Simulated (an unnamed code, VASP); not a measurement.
# AlCo: VASP beside the unnamed code, part 3 of 3

Wanted: the spread between two codes on one cell, functional and k mesh. The cell is taken from a series of runs on this material, whose earlier steps may have relaxed, scaled, displaced or heated it; both programs get it as it stands.

VASP 6.6.1 and the unnamed code.

So far: unnamed code: elastic constants, PBEsol, pair 1; VASP: elastic constants, PBEsol, pair 1; Comparison; VASP: elastic constants, PBEsol, pair 2; the unnamed code: elastic constants, PBEsol, pair 2; Differences.

### Step 8. VASP: elastic constants, PBEsol, pair 3

Level of this step: PBEsol, no spin polarisation; plane waves and PAW (Al, Co) (VASP).

Elastic constants are differences of stresses under small strains, so they test the stress and the mesh. The cell compared in this pair holds 22.52 Å³, against 23.50 Å³ for the pair before.

Contents of INCAR:

```
SYSTEM = AlCo
PREC = Accurate
ENCUT = 600
EDIFF = 1E-08
NELM = 120
ISMEAR = 0
SIGMA = 0.1
LREAL = .FALSE.
ALGO = Normal
GGA = PS
NBANDS = 12
LASPH = .TRUE.
LORBIT = 11
LWAVE = .FALSE.
LCHARG = .FALSE.
ISIF = 3
IBRION = 6
NFREE = 2
POTIM = 0.015
NSW = 1
GGA_COMPAT = .FALSE.
KPAR = 2
```

Contents of POSCAR:

```
AlCo
1.0
    2.8237719429      0.0000000000      0.0000000000
    0.0000000000      2.8237719429      0.0000000000
    0.0000000000      0.0000000000      2.8237719429
Al Co
1 1
Direct
    0.0000000000      0.0000000000      0.0000000000
    0.5000000000      0.5000000000      0.5000000000
```

Contents of KPOINTS:

```
Automatic mesh
0
Gamma
12 12 12
0 0 0
```

Potentials, in the order of the species: Al and Co (PBE family, release 64).

Run with:

```bash
$ mpirun -np 2 vasp_std
```

Numbers of over 12 decimals in the logs are rounded to 6 here.

Output:

```text
[... set-up lines as in an earlier step ...]
 entering main loop
       N       E                     dE             d eps       ncg     rms          rms(c)
DAV:   1     0.402674185976E+02    0.40267E+02   -0.59898E+03  2024   0.121E+03
DAV:   2    -0.131603062064E+02   -0.53428E+02   -0.49477E+02  2064   0.193E+02
DAV:   3    -0.149734859725E+02   -0.18132E+01   -0.17919E+01  2436   0.417E+01
DAV:   4    -0.150016669058E+02   -0.28181E-01   -0.28172E-01  2260   0.465E+00
[...]
DAV:  14    -0.130831673973E+02   -0.26899E-07   -0.49231E-09  1376   0.665E-04    0.192E-04
DAV:  15    -0.130831674136E+02   -0.16336E-07   -0.10055E-09  1204   0.318E-04    0.244E-05
DAV:  16    -0.130831674096E+02    0.40557E-08   -0.17197E-10  1164   0.127E-04
   1 F= -.13083167E+02 E0= -.13081033E+02  d E =-.426826E-02
[... from here on, the cycles between the ionic steps are left out ...]
   2 F= -.13078165E+02 E0= -.13075927E+02  d E =-.447722E-02
   8 F= -.13080744E+02 E0= -.13078602E+02  d E =-.428288E-02
   9 F= -.13080744E+02 E0= -.13078602E+02  d E =-.428288E-02
  10 F= -.13080744E+02 E0= -.13078602E+02  d E =-.428288E-02
  11 F= -.13080744E+02 E0= -.13078602E+02  d E =-.428288E-02
  12 F= -.13080744E+02 E0= -.13078602E+02  d E =-.428288E-02
  13 F= -.13080744E+02 E0= -.13078602E+02  d E =-.428288E-02
  14 F= -.13082281E+02 E0= -.13080147E+02  d E =-.426830E-02
  15 F= -.13082281E+02 E0= -.13080147E+02  d E =-.426830E-02
  16 F= -.13082282E+02 E0= -.13080148E+02  d E =-.426830E-02
  17 F= -.13082282E+02 E0= -.13080148E+02  d E =-.426830E-02
 Finite differences progress:
  Degree of freedom:   8/  8
  Displacement:        2/  2
  Total:              16/ 16
```

Parts of OUTCAR (step 8):

```text
  Total       -0.0246428     -0.0226040     -0.0226040      0.0000000     -0.0000000      0.0000000
  in kB       -1.7535218     -1.6084478     -1.6084478      0.0000000     -0.0000000      0.0000000
  external PRESSURE =      -1.6568058 kB  Pullay stress =       0.0000000 kB

 POSITION                                       TOTAL-FORCE (eV/Angst)
 -----------------------------------------------------------------------------------
      0.00000      0.00000      0.00000        -0.118120      0.000000     -0.000000
      1.39689      1.41189      1.41189         0.118120     -0.000000      0.000000
 -----------------------------------------------------------------------------------
    total drift:                               -0.000060     -0.000000     -0.000002

  FREE ENERGIE OF THE ION-ELECTRON SYSTEM (eV)
  ---------------------------------------------------
  free  energy   TOTEN  =       -13.0822818992 eV

  energy  without entropy=      -13.0780135997  energy(sigma->0) =      -13.08014775

[... 3 further parts left out ...]
[key lines of the parts left out:]
E-fermi :  10.8276
```

Levels, forces or a CONTCAR printed for this step are those of its last displaced cell, not of the structure at rest.

### Step 9. The unnamed code: elastic constants, PBEsol, pair 3

The same cell, functional, mesh and smearing now go to the unnamed code.

The cell is taken from a series of runs on this material, whose earlier steps may have relaxed, scaled, displaced or heated it; both programs get it as it stands.

Contents of input.yaml:

```yaml
crystal:
  lattice:
    - [2.8237719429, 0.0, 0.0]
    - [0.0, 2.8237719429, 0.0]
    - [0.0, 0.0, 2.8237719429]
  atoms:
    - { symbol: Al, position: [0.0, 0.0, 0.0] }
    - { symbol: Co, position: [0.5, 0.5, 0.5] }
kpoints:
  mp_grid: { grid: [12, 12, 12] }
hamiltonian:
  xc: pbesol
scf:
  occupations: { method: gaussian, width: 0.1 }
output:
  forces: true
  stress: true
  eigenvalues: true
basis:
  ecutwfc: 290.0
elastic:
  mode: relaxed_ion
  stencil: two_point
```

Run with:

```bash
$ dft run input.yaml --threads 4 --pin off --max-ram 8192MiB --backend cpu --events-out ev --progress --plain --runs-dir out
```

Output:

```text
Warning: basis.ecutwfc = 290 eV is below the records' recommended 420 eV, and the density's cutoff is lower with it unless basis.ecutrho_ratio is high enough to keep the records' density cutoff: compare with a run at a higher cutoff
[...]
Crystal: 2 atoms, lattice volume = 22.516 Å³
[...]
2.000e-3       0.5243       -5617.7884055       8   44603    280   relax 0 steps, max|allowed force component| 6.21e-30 eV/Å
[...]
δ    σ_23 (GPa)             F (eV)   n_scf  n_hpsi   n_pw
    -2.000e-3      -0.2821       -5617.7860759       6   65587    280   relax 0 steps, max|allowed force component| 1.26e-29 eV/Å
     2.000e-3       0.2821       -5617.7860759       8   73603    280   relax 0 steps, max|allowed force component| 1.28e-29 eV/Å
[key lines of the parts left out:]
SCF converged after 8 iterations
Free energy (F): -5617.786000 eV
Fermi energy:    14.735753 eV
P = ⅓ Tr σ = 0.0098 GPa (0.098 kbar)
```

Elapsed: 4.3 s, on 4 threads of Arm Neoverse V1, shared host; peak memory 0.36 GiB.

### Step 10. Comparison

What differs besides the data sets and the points named for the pairs above, as far as they apply: the data sets hold 20 valence electrons in the unnamed code (on its default PAW (the set named soft_2) files) and 12 in VASP; the cutoff is 290 eV in the unnamed code and 600 eV in VASP; the unnamed code's log warns that its cutoff lies below the recommended one. Total energies have different zeros and are not compared.

Both answers:

```
 quantity  unnamed  VASP  difference
C11 (GPa)   275.4  309.9    -11.11 %
C22 (GPa)   275.4  309.9    -11.11 %
C33 (GPa)   275.4  309.9    -11.11 %
C12 (GPa)   120.2  134.5    -10.63 %
C13 (GPa)   120.2  134.5    -10.63 %
C23 (GPa)   120.2  134.5    -10.63 %
C44 (GPa)   141.0  153.2     -7.97 %
C55 (GPa)   141.0  153.2     -7.97 %
C66 (GPa)   141.0  153.2     -7.97 %
```

### Step 11. Summary of results

```yaml
difference_in_c11_elastic_constants_pbesol_pair_1: 5.1 %
difference_in_c11_elastic_constants_pbesol_pair_2: -1.2 %
difference_in_c11_elastic_constants_pbesol_pair_3: -11 %
```

What this shows: The difference in C11 is -11 % (elastic constants, PBEsol, pair 3), beyond the 5 % picked in this series as the mark of a large difference. The data sets hold unlike numbers of valence electrons (20 in the unnamed code and 12 in VASP), so part of the differences may come from the potentials. What causes the difference of the elastic constants, PBEsol, pair 1 pair stays open here. What causes the difference of the elastic constants, PBEsol, pair 3 pair stays open here; the unnamed code's own log doubts the convergence of this run. How closely two codes agree says nothing of how well the functional describes the real material.

### Rerun: too coarse a k mesh for elastic constants

The run discussed here is from an earlier part, so its input isn't shown above.

The elastic constants of VASP's elastic run of AlCo at PBEsol with a volume of 9.95 Å³ an atom come from the Γ point alone. They are small differences of stresses, which magnify any error of sampling. VASP doesn't warn of that. The tensor has a negative eigenvalue, which would make the crystal mechanically unstable.

Below, "first run" is VASP's elastic run of AlCo at PBEsol with a volume of 9.95 Å³ an atom, whose input and log are not printed here. The reruns have denser meshes. The cell needs mending first: a single point on an 18×18×18 mesh shows a stress of up to 30.7 GPa on it. It is relaxed there (ISIF = 3; 2 runs), which takes its volume from 9.95 to 11.25 Å³ an atom, and the series runs on that cell. The relaxation frees the cell's shape and the atoms too, within their symmetry. So the new constants are those of the relaxed structure (space group No. 221), which lies 0.112 eV an atom below the first run's on that mesh, and needn't be the material's lowest. Changes from the first run's INCAR to the rerun's:

```diff
+KPAR = 4
```

The rerun's KPOINTS:

```
Automatic mesh
0
Gamma
20 20 20
0 0 0
```

KPAR sets how the ranks divide the work, and VASP may round the number of bands up to suit it. The runs side by side:

| run | k mesh | volume (Å³/atom) | C11 (GPa) | C12 (GPa) | C44 (GPa) |
| --- | --- | --- | --- | --- | --- |
| first run | 1×1×1 | 9.95 | 595.2 | 39.7 | -195.3 |
| the same again | 1×1×1 | 9.95 | 595.2 | 39.7 | -195.3 |
| test | 12×12×12 | 11.25 | 310.9 | 135.0 | 153.7 |
| test | 16×16×16 | 11.25 | 314.8 | 132.9 | 150.6 |
| rerun | 20×20×20 | 11.25 | 317.0 | 132.0 | 153.5 |

The last three rows agree within 6.1 GPa, so the tabulated values have converged to about that. The first run was on 2 MPI ranks of Intel Xeon Platinum 8559C (Emerald Rapids), shared host. The later ones used another build of VASP 6.6.1, on AMD EPYC (Zen 3 and Zen 4) in virtual machines on shared hosts.

C11 goes from 595.2 to 317.0 GPa (-46.7 %), C12 goes from 39.7 to 132.0 GPa and C44 goes from -195.3 to 153.5 GPa. The rerun's tensor is that of a stable crystal, so the instability came from the set-up. The first constants, modes and cell are no properties of AlCo. The unnamed code's run of that pair had the same setting and wasn't repeated, so the pair only shows how the two programs differ on such a set-up. The constants that this study has on 2×2×2 are from a coarser mesh than the series needed too, and shouldn't be taken as converged.

[Lines on the potential files, build, host, timing and source positions are cut from VASP's logs without a mark.]

[Logs are printed without paths, hosts, clocks, repeated set-up lines and the standing remarks that a program may print on its own settings, such as how far it seeks lower states.]

[Hosts, paths, dates, database ids (printed as entryN), source tags and the programs' standing remarks are cut or masked in the printed files.]

[VASP runs that did not converge can be left out without a line of their own.]
